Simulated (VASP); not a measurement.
# SiTeS in VASP: notebook, part 2 of 2

VASP 6.6.1. Earlier steps stand in the parts before.

### 4 Relaxation of cell and atoms, r2SCAN

This run uses another cell than the first one.

Contents of POSCAR:

```
SiTeS
1.0
    3.3345518513      0.0000000000      0.0000000000
   -1.6672759257      2.8878066135      0.0000000000
    0.0000000000      0.0000000000     29.8645374424
Si S Te
1 1 1
Direct
    0.3333333333      0.6666666667      0.3124095996
    0.6666666667      0.3333333333      0.3571887131
    0.6666666667      0.3333333333      0.2344839973
```

Contents of INCAR.step1:

```
SYSTEM = SiTeS
ALGO = Normal
DIPOL = 0.5 0.5 0.301
EDIFF = 1E-5
EDIFFG = -0.005
ENCUT = 550
GGA = PE
GGA_COMPAT = .FALSE.
IBRION = 2
IDIPOL = 3
ISIF = 3
ISMEAR = -1
LASPH = .TRUE.
LCHARG = .FALSE.
LDIPOL = .TRUE.
LREAL = .FALSE.
LWAVE = .TRUE.
NELM = 120
NELMDL = -8
NELMIN = 4
NSW = 100
PREC = Accurate
SIGMA = 0.02
```

Contents of INCAR.step2:

```
SYSTEM = SiTeS
ALGO = Normal
DIPOL = 0.5 0.5 0.301
EDIFF = 1E-7
EDIFFG = -0.005
ENCUT = 550
GGA_COMPAT = .FALSE.
IBRION = 2
IDIPOL = 3
ISIF = 3
ISMEAR = -1
ISTART = 1
LASPH = .TRUE.
LCHARG = .FALSE.
LDIPOL = .TRUE.
LMIXTAU = .TRUE.
LREAL = .FALSE.
LWAVE = .FALSE.
METAGGA = R2SCAN
NELM = 120
NELMIN = 4
NSW = 80
PREC = Accurate
SIGMA = 0.02
```

Contents of KPOINTS:

```
k-points
0
G
  12 12 1
  0 0 0
```

Potentials or basis: VASP PAW PBE potentials, release 64 (Si, S, Te).

On the command line:

```console
$ cat potpaw_PBE.64/Si/POTCAR potpaw_PBE.64/S/POTCAR potpaw_PBE.64/Te/POTCAR > POTCAR
$ cp INCAR.step1 INCAR
$ mpirun -np 1 vasp_std > vasp.out
$ cp INCAR.step2 INCAR
$ mpirun -np 1 vasp_std > vasp.out
```

OUTCAR:

```text
SYSTEM = SiTeS
   EDIFF = 1E-7
   EDIFFG = -0.005
   ENCUT = 550
   IBRION = 2
   ISIF = 3
   ISMEAR = -1
   ISTART = 1
   LASPH = .TRUE.
   LREAL = .FALSE.
   METAGGA = R2SCAN
   NELM = 120
   NELMIN = 4
   NSW = 80
   PREC = Accurate

 ion  position               nearest neighbor table
   1  0.333  0.667  0.312-   2 2.34   2 2.34   2 2.34   3 3.02   3 3.02   3 3.02
   2  0.667  0.333  0.357-   1 2.34   1 2.34   1 2.34
   3  0.667  0.333  0.234-   1 3.02   1 3.02   1 3.02

  LATTYP: Found a hexagonal cell.
 ALAT       =     3.3345518513
 C/A-ratio  =     8.9560872867

  Lattice vectors:

 A1 = (   3.3345518513,   0.0000000000,   0.0000000000)
 A2 = (  -1.6672759257,   2.8878066135,   0.0000000000)
 A3 = (   0.0000000000,   0.0000000000,  29.8645374424)

Analysis of symmetry for initial positions (statically):
=====================================================================
 Subroutine PRICEL returns:
 Original cell was already a primitive cell.

 Routine SETGRP: Setting up the symmetry group for a
 hexagonal supercell.

 Subroutine GETGRP returns: Found  6 space group operations
 (whereof  6 operations were pure point group operations)
 out of a pool of 24 trial point group operations.

The static configuration has the point symmetry C_3v.

Analysis of symmetry for dynamics (positions and initial velocities):
=====================================================================
[... 387 lines left out ...]
  ext. energy  EPLUGINS =         0.00000000
  ---------------------------------------------------
  free energy    TOTEN  =       -41.74519014 eV

  energy without entropy =      -41.74075342  energy(sigma->0) =      -41.74297178

 E-fermi :  -2.0161     XC(G=0):  -2.6529

 val. band max:       -2.0268422967   @ k =   0.2500   0.0833   0.0000
 cond. band min:      -2.0056054490   @ k =   0.3333   0.0833   0.0000
 fundamental gap:      0.0212368478
 Fermi energy:        -2.0161408060

 k-point     1 :       0.0000    0.0000    0.0000
  band No.  band energies     occupation
      1     -18.6473      2.00000
      2     -15.7139      2.00000
      3     -10.2144      2.00000
      4      -6.0129      2.00000
      5      -4.4367      2.00000
      6      -4.4367      2.00000
      7      -1.2764      0.00000
      8       0.8015      0.00000
      9       0.8015      0.00000
     10       1.1997      0.00000
     11       1.7788      0.00000
     12       1.7788      0.00000
[... 258 lines left out ...]
      1     -16.2514      2.00000
      2     -12.2959      2.00000
      3     -11.1402      2.00000
      4      -8.8274      2.00000
      5      -7.1158      2.00000
      6      -6.6929      2.00000
      7      -6.1534      2.00000
      8      -3.0724      2.00000
      9      -2.9856      2.00000
     10      -1.0901      0.00000
     11       2.7163      0.00000
     12       3.6276      0.00000

------------------------ aborting loop because EDIFF is reached ----------------------------------------

 vacuum level on the upper side and lower side of the slab       (xc-potential included)         0.110        -0.103

  FORCE on cell =-STRESS in cart. coord.  units (eV):
  Direction    XX          YY          ZZ          XY          YZ          ZX
  --------------------------------------------------------------------------------------
  -------------------------------------------------------------------------------------
  Total        0.0040670      0.0040670      0.0050606     -0.0000000      0.0000000      0.0000000
  in kB        0.0228082      0.0228082      0.0283802     -0.0000000      0.0000000      0.0000000
  external PRESSURE =       0.0246656 kB  Pullay stress =       0.0000000 kB
[... 18 lines left out ...]
  FREE ENERGIE OF THE ION-ELECTRON SYSTEM (eV)
  ---------------------------------------------------
  free  energy   TOTEN  =       -41.7451901408 eV

  energy  without entropy=      -41.7407534235  energy(sigma->0) =      -41.74297178

 reached required accuracy - stopping structural energy minimisation

 vacuum level on the upper side and lower side of the slab         2.830         2.613
```

OUTCAR.step1:

```text
SYSTEM = SiTeS
   EDIFF = 1E-5
   EDIFFG = -0.005
   ENCUT = 550
   GGA = PE
   IBRION = 2
   ISIF = 3
   ISMEAR = -1
   LASPH = .TRUE.
   LREAL = .FALSE.
[... 695 lines left out ...]
  Total        0.0068699      0.0068699      0.0006728     -0.0000000     -0.0000000      0.0000000
  in kB        0.0383064      0.0383064      0.0037515     -0.0000000     -0.0000000      0.0000000
  external PRESSURE =       0.0267881 kB  Pullay stress =       0.0000000 kB
[... 18 lines left out ...]
  FREE ENERGIE OF THE ION-ELECTRON SYSTEM (eV)
  ---------------------------------------------------
  free  energy   TOTEN  =       -12.4338080033 eV

  energy  without entropy=      -12.4292069928  energy(sigma->0) =      -12.43150750

 reached required accuracy - stopping structural energy minimisation

 vacuum level on the upper side and lower side of the slab         2.846         2.537
```

OSZICAR.step1:

```text
N       E                     dE             d eps       ncg     rms          rms(c)
DAV:   1     0.120903593932E+03    0.12090E+03   -0.50055E+03   456   0.965E+02
DAV:   2     0.145793090089E+01   -0.11945E+03   -0.11194E+03   800   0.152E+02
DAV:   3    -0.121021508177E+02   -0.13560E+02   -0.13375E+02   568   0.668E+01
DAV:   4    -0.125861967651E+02   -0.48405E+00   -0.48022E+00   676   0.149E+01
[... 41 lines left out ...]
       N       E                     dE             d eps       ncg     rms          rms(c)
DAV:   1    -0.124338061470E+02   -0.13672E-05   -0.47258E-05   588   0.455E-02    0.570E-03
DAV:   2    -0.124338065225E+02   -0.37556E-06   -0.27583E-06   324   0.132E-02    0.271E-03
DAV:   3    -0.124338074408E+02   -0.91831E-06   -0.12298E-06   288   0.817E-03    0.184E-03
DAV:   4    -0.124338080033E+02   -0.56246E-06   -0.41079E-07   280   0.480E-03
   6 F= -.12433808E+02 E0= -.12431507E+02  d E =-.454593E-05
```

Run time: 27 min. Hardware: 1 thread of AMD EPYC 9R45 (Zen 5), shared host; peak memory 0.57 GiB.

Results:

```
Free energy                           : -41.7452 eV
Relaxed cell                          : a = 3.331 Å, b = 3.331 Å, c = 29.728 Å, α = 90.00°, β = 90.00°, γ = 120.00°
Space group after relaxing (to 0.1 Å) : P3m1 (No. 156)
Energy gained by relaxing             : 1.1 meV/atom
Ionic steps                           : 7
Largest force after relaxing          : 0.005 eV/Å
Band gap on the k mesh                : zero (bands 8 and 9 overlap by 3.82 eV)
```

Forces in eV/Å, atoms in the order of the input:
```
Si   0.000  0.000 -0.002
S    0.000  0.000  0.005
Te   0.000  0.000 -0.003
```

The path:
```csv
step,energy change (eV),largest force (eV/Å),pressure (GPa),volume (Å³)
1,0.0000,0.2951,-0.15,287.58
2,-0.0011,0.2429,0.14,283.82
3,-0.0034,0.0070,0.01,285.51
4,-0.0034,0.0120,0.01,285.55
5,-0.0034,0.0071,0.00,285.75
6,-0.0034,0.0069,0.00,285.75
7,-0.0034,0.0049,0.00,285.69
```

Final structure:
```
CELL_PARAMETERS angstrom
3.33117 0.00000 0.00000
-1.66559 2.88488 0.00000
0.00000 0.00000 29.72850
ATOMIC_POSITIONS crystal
Si 0.33333 0.66667 0.31265
S 0.66667 0.33333 0.35692
Te 0.66667 0.33333 0.23451
```

Levels at points of the mesh, in eV from the Fermi level:
| k point | band 5 | band 6 | band 7 | band 8 | band 9 | band 10 | band 11 | band 12 |
| --- | --- | --- | --- | --- | --- | --- | --- | --- |
| (0.00, 0.00, 0.00) | -2.42 | -2.42 | 0.74 | 2.82 | 2.82 | 3.22 | 3.79 | 3.79 |
| (0.50, 0.00, 0.00) | -5.26 | -4.07 | -2.03 | -1.30 | 0.26 | 1.20 | 3.65 | 4.54 |

Caveat: the relaxation moved the vacuum too, so the length across it says nothing of the material; the PAW data sets were made with another functional, which shifts forces and pressure a little; spin-orbit coupling is left out, which moves the levels of the heavy elements.

### 5 Overview

| task | level | cell | cutoff (eV) | gap on the mesh (eV) | relaxed volume (Å³/atom) |
| --- | --- | --- | --- | --- | --- |
| relaxation of cell and atoms | PBE | relaxed from a = 3.106, b = 3.106, c = 18.000 Å, angles 90.0, 90.0, 120.0°, 3 atoms, atomic positions A | 500 | none | 64.67 |
| single point | r2SCAN | a = 3.333, b = 3.333, c = 31.129 Å, angles 90.0, 90.0, 120.0°, 3 atoms, atomic positions B | 440 | none | - |
| relaxation of cell and atoms | r2SCAN | relaxed from a = 3.335, b = 3.335, c = 29.865 Å, angles 90.0, 90.0, 120.0°, 3 atoms, atomic positions C | 550 | none | 95.23 |

Alike in all rows: potentials or basis VASP PAW PBE potentials, release 64 (Si, S, Te); no spin polarisation; k mesh 12 × 12 × 1; smearing fermi-dirac 0.02 eV.

Caveats: spin-orbit coupling is left out, which moves the levels of the heavy elements; the relaxation moved the vacuum too, so the length across it says nothing of the material (at least some runs); the PAW data sets were made with another functional, which shifts forces and pressure a little (at least some runs); the volume moved by over 15 % at a fixed basis, so the end points are rough (at least some runs).

Absolute energies hang on the potentials; compare differences alone.

The gap in the log of VASP goes by the Fermi energy; the results here count the filled bands.

A closer look at the VASP input:

A setting needs another look in one of the VASP runs behind these results (SiTeS, PBE, 12×12×1 mesh; its input isn't in this part, but step 5 uses its results). ISIF = 3 relaxes the whole cell, including the vector across the vacuum. That length has no physical value to relax to, so the relaxed volume means nothing, and if the vacuum shrinks the periodic images begin to interact. Only the in-plane vectors should relax.

The run was repeated with this line in the INCAR, and nothing else changed:

```
LATTICE_CONSTRAINTS = .TRUE. .TRUE. .FALSE.
```

|  | first run | second run |
| --- | --- | --- |
| length of the vector across the vacuum (Å) | 20.166 | 18.000 |
| relaxed length of the first cell vector (Å) | 3.333 | 3.333 |
| relaxed length of the second cell vector (Å) | 3.333 | 3.333 |

The first run's third vector and volume are artefacts of the relaxation. The in-plane vectors agree to 0.002 Å, so those stand.

Both runs used VASP 6.6.1, the later one in a build with local bug fixes that don't change this comparison. The second took 7.8 min on one core of an Intel Xeon 6975P-C, on a shared host.
